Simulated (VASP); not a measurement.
# MgMn2Co2O8 (Imm2) in VASP: further runs, part 2 of 2

VASP 6.6.1.

## 3. Electric field gradients, PBE, collinear spin, ferromagnetic start

The input, INCAR:

```
SYSTEM = MgMn2Co2O8
PREC     = Accurate       ! precision mode
ENCUT    = 520            ! plane-wave cutoff, eV
EDIFF    = 1E-8           ! SCF threshold, eV
ISMEAR   = -1             ! smearing method
SIGMA    = 0.02           ! smearing width, eV
LREAL    = .FALSE.        ! projectors in reciprocal space
LASPH    = .TRUE.         ! aspherical terms in the spheres
NELM     = 200            ! most SCF steps
ALGO     = Normal         ! electronic algorithm
ISIF     = 2              ! what is computed and relaxed
LWAVE    = .FALSE.        ! write WAVECAR
LCHARG   = .FALSE.        ! write CHGCAR
ISPIN    = 2              ! spin polarisation
MAGMOM   = 0 3 3 4 4 0 0 0 0 0 0 0 0 ! initial moments
LORBIT   = 11             ! projections on sites
LMAXMIX  = 4              ! l up to which the mixer works
GGA      = PE             ! functional
LEFG     = .TRUE.       
NBANDS   = 77             ! bands
GGA_COMPAT= .FALSE.
```

The input, KPOINTS:

```
Automatic mesh
0
G
  5 5 5
  0 0 0
```

The input, POSCAR:

```
MgMn2Co2O8
1.0
   -2.8946014273      2.9183072264      4.0859217216
    2.8946014273     -2.9183072264      4.0859217216
    2.8946014273      2.9183072264     -4.0859217216
Mg Mn Co O
1 2 2 8
Direct
    0.9104770000      0.9104770000      0.0000000000
    0.7819830000      0.5361190000      0.2458640000
    0.2902550000      0.5361190000      0.7541360000
    0.2907240000      0.0442490000      0.7535250000
    0.2907240000      0.5371990000      0.2464750000
    0.0548010000      0.7753815000      0.2794195000
    0.4959620000      0.7753815000      0.7205805000
    0.0507280000      0.3265480000      0.2758200000
    0.0507280000      0.7749080000      0.7241800000
    0.5252620000      0.3041350000      0.7788730000
    0.5252620000      0.7463890000      0.2211270000
    0.0876520000      0.3041610000      0.7834910000
    0.5206700000      0.3041610000      0.2165090000
```

Potentials or basis: VASP PAW PBE potentials, release 64 (Mg_sv, Mn_sv, Co_sv, O).

Started as:

```sh
> cat potpaw_PBE.64/Mg_sv/POTCAR potpaw_PBE.64/Mn_sv/POTCAR potpaw_PBE.64/Co_sv/POTCAR potpaw_PBE.64/O/POTCAR > POTCAR
> mpirun -np 1 vasp_std > vasp.out
```

OUTCAR:

```text
SYSTEM = MgMn2Co2O8
   PREC = Accurate
   ENCUT = 520
   EDIFF = 1E-8
   ISMEAR = -1
   LREAL = .FALSE.
   LASPH = .TRUE.
   NELM = 200
   ISIF = 2
   ISPIN = 2
   LORBIT = 11
   GGA = PE

 ion  position               nearest neighbor table
   1  0.910  0.910  0.000-   8 1.97   9 1.97   6 1.97   7 1.97
   2  0.782  0.536  0.246-  13 1.90  11 1.93  10 1.93   6 1.97   9 1.97   8 1.97
   3  0.290  0.536  0.754-  12 1.90  10 1.93  11 1.93   7 1.97   8 1.97   9 1.97
   4  0.291  0.044  0.754-  13 1.91  12 1.91  10 1.92   7 1.96   6 1.96   9 1.97
   5  0.291  0.537  0.246-  12 1.91  13 1.91  11 1.92   7 1.96   6 1.96   8 1.97
   6  0.055  0.775  0.279-   4 1.96   5 1.96   2 1.97   1 1.97
   7  0.496  0.775  0.721-   4 1.96   5 1.96   3 1.97   1 1.97
   8  0.051  0.327  0.276-   1 1.97   5 1.97   3 1.97   2 1.97
   9  0.051  0.775  0.724-   1 1.97   4 1.97   2 1.97   3 1.97
  10  0.525  0.304  0.779-   4 1.92   3 1.93   2 1.93
  11  0.525  0.746  0.221-   5 1.92   3 1.93   2 1.93
  12  0.088  0.304  0.783-   3 1.90   4 1.91   5 1.91
  13  0.521  0.304  0.217-   2 1.90   4 1.91   5 1.91

  LATTYP: Found a body centered orthorhombic cell.
 ALAT       =     5.7892028546
 B/A-ratio  =     1.0081896592
 C/A-ratio  =     1.4115662637

  Lattice vectors:

 A1 = (  -2.8946014273,   2.9183072264,   4.0859217216)
 A2 = (   2.8946014273,  -2.9183072264,   4.0859217216)
 A3 = (   2.8946014273,   2.9183072264,  -4.0859217216)

[... 3957 lines left out ...]
----------------------------------------------------------------------

           NMR quadrupolar parameters

 Cq : quadrupolar parameter    Cq=e*Q*V_zz/h
 eta: asymmetry parameters     (V_yy - V_xx)/ V_zz
 Q  : nuclear electric quadrupole moment in mb (millibarn)
----------------------------------------------------------------------
 ion       Cq(MHz)       eta       Q (mb)
----------------------------------------------------------------------
   1      -0.006       0.046       1.000
   2      -0.055       0.337       1.000
   3      -0.056       0.337       1.000
   4       0.039       0.463       1.000
   5       0.039       0.463       1.000
   6      -0.073       0.287       1.000
   7      -0.073       0.287       1.000
   8      -0.063       0.298       1.000
   9      -0.063       0.298       1.000
  10      -0.078       0.284       1.000
  11      -0.078       0.284       1.000
  12      -0.097       0.242       1.000
  13      -0.097       0.242       1.000
----------------------------------------------------------------------

 total charge

# of ion       s       p       d       tot
------------------------------------------
    1        2.075   6.007   0.037   8.120
    2        2.187   6.090   4.434  12.711
    3        2.187   6.090   4.434  12.711
    4        2.193   6.125   6.635  14.953
    5        2.193   6.125   6.635  14.953
    6        1.558   3.473   0.000   5.031
    7        1.558   3.473   0.000   5.031
    8        1.559   3.481   0.000   5.040
    9        1.559   3.481   0.000   5.040
   10        1.580   3.382   0.000   4.961
   11        1.580   3.382   0.000   4.961
   12        1.579   3.377   0.000   4.956
   13        1.579   3.377   0.000   4.956
--------------------------------------------------
tot         23.386  57.864  22.175 103.425

 magnetization (x)

# of ion       s       p       d       tot
------------------------------------------
    1        0.002   0.001   0.001   0.004
    2        0.017   0.013   2.674   2.705
    3        0.017   0.013   2.674   2.705
    4        0.007   0.003   0.070   0.080
    5        0.007   0.003   0.070   0.080
    6        0.001   0.008   0.000   0.009
    7        0.001   0.008   0.000   0.009
    8        0.001   0.007   0.000   0.008
    9        0.001   0.007   0.000   0.008
   10        0.002  -0.003   0.000  -0.001
   11        0.002  -0.003   0.000  -0.001
   12        0.001   0.002   0.000   0.003
   13        0.001   0.002   0.000   0.003
--------------------------------------------------
tot          0.060   0.064   5.489   5.612
```

It took 18 min on 1 thread of Intel Xeon 6975P-C (Granite Rapids), shared host; peak memory 0.65 GiB.

Results:

```yaml
Free_energy: -94.7688 eV
Largest_force: 0.479 eV/Å
Band_gap_on_the_k_mesh: 0.51 eV (least direct gap 0.58 eV)
Net_moment: 6.00 μB per cell
Site_moments: Mg +0.00; Mn +2.71; Co +0.08; O +0.01, -0.00, +0.00 (equal values listed once) μB
Largest_electric_field_gradient_by_atom: Mg -2.7; Mn -23.0; Co +16.3; O -30.2, -26.1, -32.3, -40.0 (equal values listed once) V/Å²
Valence_electrons_inside_the_program's_atomic_spheres: Mg 8.12; Mn 12.71; Co 14.95; O 5.03, 5.04, 4.96 (equal values listed once)
```

Forces on the atoms (eV/Å):
```
Mg   0.000  0.000  0.050
Mn   0.000 -0.385 -0.235
Mn   0.000  0.385 -0.235
Co   0.069  0.000  0.169
Co  -0.069  0.000  0.169
O    0.000  0.113 -0.274
O    0.000 -0.113 -0.274
O    0.330  0.000  0.045
O   -0.330  0.000  0.045
O    0.468  0.000 -0.101
O   -0.468  0.000 -0.101
O    0.000  0.197  0.371
O    0.000 -0.197  0.371
```

Electric field gradients, principal values (V/Å²):
| atom | least | middle | greatest (by size) |
| --- | --- | --- | --- |
| 1 Mg | 1.269 | 1.392 | -2.660 |
| 2 Mn | 7.606 | 15.345 | -22.951 |
| 3 Mn | 7.614 | 15.345 | -22.960 |
| 4 Co | -4.367 | -11.890 | 16.257 |
| 5 Co | -4.362 | -11.895 | 16.257 |
| 6 O | 10.756 | 19.429 | -30.185 |
| 7 O | 10.755 | 19.429 | -30.185 |
| 8 O | 9.151 | 16.928 | -26.079 |
| 9 O | 9.152 | 16.928 | -26.080 |
| 10 O | 11.576 | 20.771 | -32.347 |
| 11 O | 11.575 | 20.770 | -32.345 |
| 12 O | 15.161 | 24.852 | -40.013 |
| 13 O | 15.163 | 24.853 | -40.015 |

Caveat: semilocal functionals underestimate gaps, and a narrow one can read as zero; without QUAD_EFG the Cq values of the log hold for a quadrupole moment of 1 mb, not for the nuclei; the run started ferromagnetic, and an antiferromagnetic order may lie lower in energy. A k mesh can miss the band edges.

A second look at the settings:

A setting needs another look in one of the VASP runs behind these results (MgMn2Co2O8, PBE, 5×5×5 mesh, Mg_sv Mn_sv Co_sv). ENCUT = 520 eV leaves little margin over the default cutoff (ENMAX) of the Mg_sv potential. An incomplete basis shows most in the stress, where it acts as a false pressure (Pulay stress), and so also in a relaxed cell. The usual choice for stresses is about 1.3 times the largest ENMAX.

The run was repeated with this line in the INCAR, all else as before:

```
ENCUT = 650
```

|  | first run | second run |
| --- | --- | --- |
| pressure (GPa) | -5.65 | -5.15 |
| gap on the k mesh (eV) | 0.51 | 0.51 |
| size of the cell's net moment (μB) | 6.00 | 6.00 |
| largest force on an atom (eV/Å) | 0.479 | 0.482 |

With the change the pressure rises by 0.50 GPa. As far as this setting goes, the second run's values are the better ones. The other settings and the input cell are as before, and weren't tested.

Both runs used VASP 6.6.1, the later one in a build with local bug fixes that don't change this comparison. The second took 23 min on one core of an Intel Xeon 6975P-C, on a shared host.
